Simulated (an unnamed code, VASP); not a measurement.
# HfTe2 in two plane-wave programs, part 2 of 2

Wanted: the spread between two codes on one cell, functional and k mesh. The cell is taken from a series of runs on this material, whose earlier steps may have relaxed, scaled, displaced or heated it; both programs get it as it stands.

VASP 6.6.1 and the unnamed code.

So far: Starting point; VASP: zone-centre phonons, LDA.

## 3. The unnamed code: zone-centre phonons, LDA

Level of this step: the unnamed code beside VASP: Kohn-Sham DFT, plane waves, LDA (unnamed code).

The unnamed code runs on its PAW soft_1 files.

The same cell, functional (in two slightly different forms), mesh and smearing now go to the unnamed code, which takes its cutoff from its data sets.

The input, input.yaml:

```yaml
crystal:
  lattice:
    - [3.8019208911, 0.0, 0.0]
    - [-1.9009604455, 3.2267088734, 0.0]
    - [0.0, 0.0, 31.0]
  atoms:
    - { symbol: Hf, position: [0.3299089913, 0.6598179826, 0.3225806452] }
    - { symbol: Te, position: [0.6683788376, 0.3367576753, 0.3820320493] }
    - { symbol: Te, position: [0.6683788376, 0.3367576753, 0.2631292411] }
  periodic: [true, true, false]
kpoints:
  mp_grid: { grid: [12, 12, 1] }
hamiltonian:
  xc: lda
  pseudopotentials: { kind: paw, paw: { folder: soft_1 }, xc_functional: pbe }
scf:
  occupations: { method: gaussian, width: 0.02 }
output:
  eigenvalues: true
phonons:
  method: dfpt
```

Command:

```console
> dft run input.yaml --threads 4 --pin off --max-ram 16384MiB --backend cpu --events-out ev --progress --plain --runs-dir out
```

Numbers of over 12 decimals in the logs are rounded to 6 here.

Log:

```text
Warning: crystal.symmetry: narrowed to the stabiliser of the run's FFT grids — unitary ops 4 → 2. A phonons.method: dfpt run fills in the rows of the dynamical matrix that it does not solve by its symmetry operations, which is exact only for operations that map its FFT grids onto themselves: filled in by any other, the frequencies could depend on the order in which like atoms are typed, or, by more than the grids' own error, on where the crystal sits among the grids' points. Excluded: 2 operations. The run can therefore solve more perturbations, solve them on more k-points, or both, and cost more. [rest of the remark cut]
Engine: dft, aarch64-unknown-linux-gnu
Pseudopotentials: kind: paw
Pseudopotential: Hf, paw, valence charge 26, recommended cutoff 420 eV (normal), soft_1/Hf.paw
Pseudopotential: Te, paw, valence charge 16, recommended cutoff 420 eV (normal), soft_1/Te.paw
Functional definition: SPW92
  exchange = slater_x
  correlation = pw_c
Crystal: 3 atoms, lattice volume = 380.298 Å³
Basis set: ecut = 420 eV, 7475 PW (Γ), exchange–correlation on 54×54×432 points (8 copies of the dense FFT grid, shifted against one another)
Bands: 35, of which v1, the nominal top of the filled ones, is band 29 counted from 1 (28 counted from 0)
Symmetry: 4 space group operations
k-points: 43 of 144 (irreducible under 2 space group operations, time reversal used)
Non-local potential: Hf, projectors of the file, l = 0: 3, l = 1: 2, l = 2: 2, l = 3: 3
Non-local potential: Te, projectors of the file, l = 0: 2, l = 1: 2, l = 2: 2, l = 3: 1
PAW form: soft (Blöchl's): semilocal exchange-correlation on the pseudo side does not see the compensation charge
PAW frozen core: Hf, regenerated for the run's functional, and the local potential with it (the file was generated under x = pbe(κ = 0.804, μ = 0.219515), c = pbe(β = 0.066725))
PAW frozen core: Te, regenerated for the run's functional, and the local potential with it (the file was generated under x = pbe(κ = 0.804, μ = 0.219515), c = pbe(β = 0.066725))
PAW one-centre angular grid: Hf, 590 points (default); XC on 64 Gauss nodes
PAW one-centre angular grid: Te, 590 points (default); XC on 64 Gauss nodes
Initial density: superposition of atomic densities (neutral atoms: chi_scale 0, normalization atom)
Initial wavefunctions: pseudopotential atomic-orbital guess
Functional: x = slater, c = lda
iter 1 solved again at ethr=1.90e-3 eV; its pass at ethr=3.10e-3 eV (dr2=1.10e0 eV) is discarded
SCF iter   1: F=—  HF=-29134.196747 eV  |F-HF|=—  |Δ(HF+E_count)|=         —  Δρ=1.39e-2  dr2=1.11e0  ethr=1.90e-3  ⟨swp⟩=1.7  Hψ=12117  notcnv=0
preconditioner: auto → Resta (q_TF=auto, 1.994 Å⁻¹)  ε∞=1.9  [insulator: Δε(μ)=0.082 eV  Ē_g=11.187 eV  σ=0.020 eV  W_gap=1.00  n_scr=48 (ndim 8)  ℏωp=10.4 eV  f_vac=0.749  D(μ)=0.02/eV (n_scr^D=0)  ε∞_Penn≈1.9  vacuum switching on, ρ_ref=9.1e-3 e/Å³]
SCF iter   2: F=—  HF=-29133.872437 eV  |F-HF|=—  |Δ(HF+E_count)|=   3.24e-1  Δρ=6.12e-3  dr2=1.34e-1  ethr=1.90e-3  ⟨swp⟩=3.8  Hψ=2893  notcnv=0  defer=3
preconditioner: auto → LDOS  [insulator: Δε(μ)=0.109 eV  Ē_g=11.375 eV  σ=0.020 eV  W_gap=0.75  n_scr=48 (ndim 8)  ℏωp=10.4 eV  f_vac=0.750  D(μ)=1.28/eV (n_scr^D=6)  ε∞_Penn≈1.8  β→1.0]
SCF iter   3: F=—  HF=-29133.857148 eV  |F-HF|=—  |Δ(HF+E_count)|=   1.53e-2  Δρ=2.11e-3  dr2=3.25e-2  ethr=2.30e-4  ⟨swp⟩=4.7  Hψ=3780  notcnv=0  defer=4
SCF iter   4: F=—  HF=-29133.842499 eV  |F-HF|=—  |Δ(HF+E_count)|=   1.46e-2  Δρ=9.60e-4  dr2=4.01e-3  ethr=5.61e-5  ⟨swp⟩=4.0  Hψ=3797  notcnv=0  defer=16
SCF iter   5: F=—  HF=-29133.841075 eV  |F-HF|=—  |Δ(HF+E_count)|=   1.42e-3  Δρ=1.84e-4  dr2=1.96e-4  ethr=6.91e-6  ⟨swp⟩=3.0  Hψ=3752  notcnv=0  defer=18
SCF iter   6: F=—  HF=-29133.841086 eV  |F-HF|=—  |Δ(HF+E_count)|=   1.12e-5  Δρ=5.63e-5  dr2=1.74e-5  ethr=3.38e-7  ⟨swp⟩=3.9  Hψ=3381  notcnv=0  defer=18
SCF iter   7: F=—  HF=-29133.841082 eV  |F-HF|=—  |Δ(HF+E_count)|=   3.78e-6  Δρ=1.62e-5  dr2=1.16e-6  ethr=3.00e-8  ⟨swp⟩=3.6  Hψ=3152  notcnv=0  defer=18
SCF iter   8: F=—  HF=-29133.841160 eV  |F-HF|=—  |Δ(HF+E_count)|=   7.80e-5  Δρ=4.73e-6  dr2=1.16e-7  ethr=2.01e-9  ⟨swp⟩=3.2  Hψ=3375  notcnv=0  defer=18
SCF iter   9: F=—  HF=-29133.841160 eV  |F-HF|=—  |Δ(HF+E_count)|=   1.06e-8  Δρ=9.40e-7  dr2=2.34e-9  ethr=2.00e-10  ⟨swp⟩=3.0  Hψ=3222  notcnv=0  defer=18
SCF iter  10: F=—  HF=-29133.841160 eV  |F-HF|=—  |Δ(HF+E_count)|=   2.15e-8  Δρ=2.43e-7  dr2=1.41e-10  ethr=4.04e-12  ⟨swp⟩=3.8  Hψ=3602  notcnv=0  defer=18
SCF iter  11: F=—  HF=-29133.841160 eV  |F-HF|=—  |Δ(HF+E_count)|=   3.57e-9  Δρ=7.78e-8  dr2=1.71e-11  ethr=1.00e-12  ⟨swp⟩=2.7  Hψ=2589  notcnv=0  defer=18
SCF iter  12: F=-29133.841160 eV  HF=-29133.841160 eV  |F-HF|=1.09e-10  |Δ(HF+E_count)|=  4.62e-10  Δρ=1.71e-8  dr2=1.04e-12  ethr=1.00e-12  ⟨swp⟩=14.2  Hψ=10584  notcnv=0
SCF 1 converged in 12 iterations: F = -29133.841160 eV  dr2 = 1.04e-12
  greatest PAW one-centre occupation: 0.999 electrons in one spin orbital (limit 2), on the Te atom at site 2 (counted from 0), in its partial waves of l = 2
DFPT response loops at Γ: preconditioner auto → none (partly filled bands, converged f_vac=0.754); β = 0.50; Broyden in place of MSR1
SCF converged after 12 iterations
Free energy (F): -29133.841160 eV
Harris-Foulkes:  -29133.841160 eV  (|F-HF|=1.09e-10)
Internal energy: -29133.840818 eV  (E = F + TS)
E sigma→0 (E₀):  -29133.840989 eV
Entropy (-TS):   -0.000343 eV (-0.114 meV/atom)
Fermi energy:    -5.429586 eV
--- Per-component energies (eV) ---
  E_band       = -1579.377989
  E_kinetic    = 757.353038
  E_local      = -161083.494599  (includes V_loc(G=0)·N_el)
  E_nonlocal   = 218.102401
  E_hartree    = 79927.970543
  E_xc         = -508.091342
  E_vxc        = -459.882141  (∫ρ·V_xc dr)
  E_paw        = -16494.486645  (= ΣΔE_a)
  E_vpaw       = -867.397882  (= ΣTr[D̂ρ^β])
  E_aug_tail   = 0.000265  (compensation charges beyond the density's cutoff)
  E_ewald      = 68044.991149
  E_core_change = 3.814372  (= ΣΔE_core)
  E_smearing   = -0.000343  (= −TS)
  E_closure    = -0.000000  (closes the sum)
  Σ components = -29133.841160   (vs F -29133.841160, Δ=0.00e0)
--- Band table (eV; the first three rows and the last of 43) ---
  k-point 0: bands = [... 25 lower, -6.4588, -6.3198, -5.5289, -5.2755, -4.3381, -1.9905 (-1.9905°), -1.9411 (-1.9411°), -1.9050 (-1.9049°), ... 2 higher]
  k-point 1: bands = [... 25 lower, -6.6683, -6.4062, -5.6908, -5.4635, -4.3645, -2.1579, -2.0829, -2.0455, ... 2 higher]
  k-point 2: bands = [... 25 lower, -6.9475, -6.2698, -6.0662, -5.9131, -4.5285, -2.5150, -2.2534, -2.2391, ... 2 higher]
  k-point 42: bands = [... 25 lower, -8.2774, -7.6388, -7.5648, -6.2968, -4.6586, -2.5224, -2.0977, -1.7708, ... 2 higher]
  ° read free of the cell's end (the report's vacuum.weakly_bound_levels)
--- Phonons (Γ-DFPT): 9 representative perturbations + reference, on 43 of 144 k-points (Σ response iterations 39) ---
  ASR residual: 1.376e-4 → 0.000e0 eV/Å²; symmetrization residual: 1.275e-5 eV/Å²
  The last average, over the group as it would stand without the narrowing to the FFT grids, took up to 1.118e-5 eV/Å² of the zone centre's force constants
  ASR residual per site (eV/Å²): 1.38e-4 4.14e-5 1.86e-5
  Γ frequencies (cm⁻¹): 0.00 0.00 0.00 57.66 67.87 77.75 97.78 158.78 183.65
  non-analytic LO–TO correction: not included (Born effective charges unavailable; polar crystals: no LO–TO splitting at Γ)
```

Run time: 2.9 min. Hardware: 4 threads of Arm Neoverse V2, shared host; peak memory 1.9 GiB.

The column dr2 measures how far the density is from self-consistency, as an energy; F and HF (Harris–Foulkes) agree once it is small.

## 4. Differences

Known differences besides the potentials themselves: the two LDA forms differ slightly; the unnamed code cuts the interaction across the vacuum, VASP repeats the sheet with a dipole correction (LDIPOL); the data sets hold 58 valence electrons in the unnamed code (on its PAW soft_1 files) and 22 in VASP; the cutoff is 420 eV in the unnamed code and 500 eV in VASP; VASP's log shows a relativistic correction to its local exchange, the unnamed code's none. Total energies have different zeros and are not compared.

Both answers:

| quantity | unnamed code | VASP | difference |
| --- | --- | --- | --- |
| frequency 1 of the sorted lists (cm⁻¹) | 0.0 | -15.6 | +15.6 |

That frequency is where the two lists differ most. Here are all the zone-centre modes by rising frequency (cm⁻¹; imaginary ones negative). Three are rigid translations and should lie at zero:

| program | modes |
| --- | --- |
| unnamed code | 0.0, 0.0, 0.0, 57.7, 67.9, 77.8, 97.8, 158.8, 183.7 |
| VASP | -15.6, -1.3, -0.2, 57.4, 67.8, 81.6, 99.4, 159.8, 185.6 |

Not compared: the zone-centre modes one by one (VASP has an acoustic mode far from zero). Where the cell holds vacuum, a pressure given here is an average over it and none of the material.

## 5. Results

- difference in frequency 1 of the sorted lists (zone-centre phonons, LDA): 16 cm⁻¹

The difference in frequency 1 of the sorted lists is 16 cm⁻¹ (zone-centre phonons, LDA). The data sets hold unlike numbers of valence electrons (58 in the unnamed code and 22 in VASP), so part of the differences may come from the potentials. What causes the difference of the zone-centre phonons, LDA pair stays open here. Such differences can come from data sets, numerical settings and the points named under the comparisons, not from the functional's error against experiment.

## Rerun: the dipole correction in a response run

The run discussed here is shown in an earlier part, not in this one.

The input of VASP's phonon run of HfTe2 at LDA combines linear response (IBRION = 8) with the dipole correction (LDIPOL). VASP doesn't warn of that, but in this version the combination can spoil the modes that move atoms along the normal. The modes show it: a free slab can be moved in any direction at no cost, so three of them must be zero, yet only two lie within 10 cm⁻¹ of zero.

The rerun leaves the dipole correction out. Changes to INCAR:

```diff
-LDIPOL = .TRUE.
-IDIPOL = 3
-DIPOL = 0.5 0.5 0.323
-LVHAR = .TRUE.
-KPAR = 2
+KPAR = 8
```

KPAR shares the k points among the ranks. Before and after:

| run | LDIPOL |
| --- | --- |
| first run | on |
| rerun | off |
| finite displacements | on |

The modes in cm⁻¹, with imaginary ones negative and each column sorted, so that a row need not be the same vibration throughout:

| no. | first run | rerun | finite displacements | unnamed code, unchanged |
| --- | --- | --- | --- | --- |
| 1 | -15.6 | -1.3 | -3.2 | 0.0 |
| 2 | -1.3 | -0.2 | -0.3 | 0.0 |
| 3 | -0.2 | 0.0 | -0.1 | 0.0 |
| 4 | 57.4 | 57.4 | 57.5 | 57.7 |
| 5 | 67.8 | 67.8 | 67.8 | 67.9 |
| 6 | 81.6 | 81.6 | 89.5 | 77.8 |
| 7 | 99.4 | 99.4 | 100.8 | 97.8 |
| 8 | 159.8 | 159.8 | 159.6 | 158.8 |
| 9 | 185.6 | 183.3 | 183.4 | 183.7 |

Finite displacements (IBRION = 6) are an independent check, and do work with the dipole correction. Row by row, the rerun and that check differ most at no. 6 (81.6 against 89.5 cm⁻¹). Where the two methods differ, the frequency stays in doubt. The first run was on 2 MPI ranks of Intel Xeon Platinum 8259CL at 2.50GHz (Skylake/Cascade Lake), shared host. The new runs used another build of VASP 6.6.1, on 8 MPI ranks of AMD EPYC (Zen 4) in a virtual machine, shared host.

Row by row, the first run and the rerun differ most at no. 1 (-15.6 against -1.3 cm⁻¹). Row by row, the rerun and the unnamed code differ by at most 3.9 cm⁻¹. These values supersede the first ones. Other numbers and conclusions above still rest on the first settings, and may be off too.

[Lines on the potential files, build, host, timing and source positions are cut from VASP's logs without a mark.]

[Logs are printed without paths, hosts, clocks, repeated set-up lines and the standing remarks that a program may print on its own settings, such as how far it seeks lower states.]

[Hosts, paths, dates, database ids (printed as entryN), source tags and the programs' standing remarks are cut or masked in the printed files.]

[VASP runs that did not converge can be left out without a line of their own.]
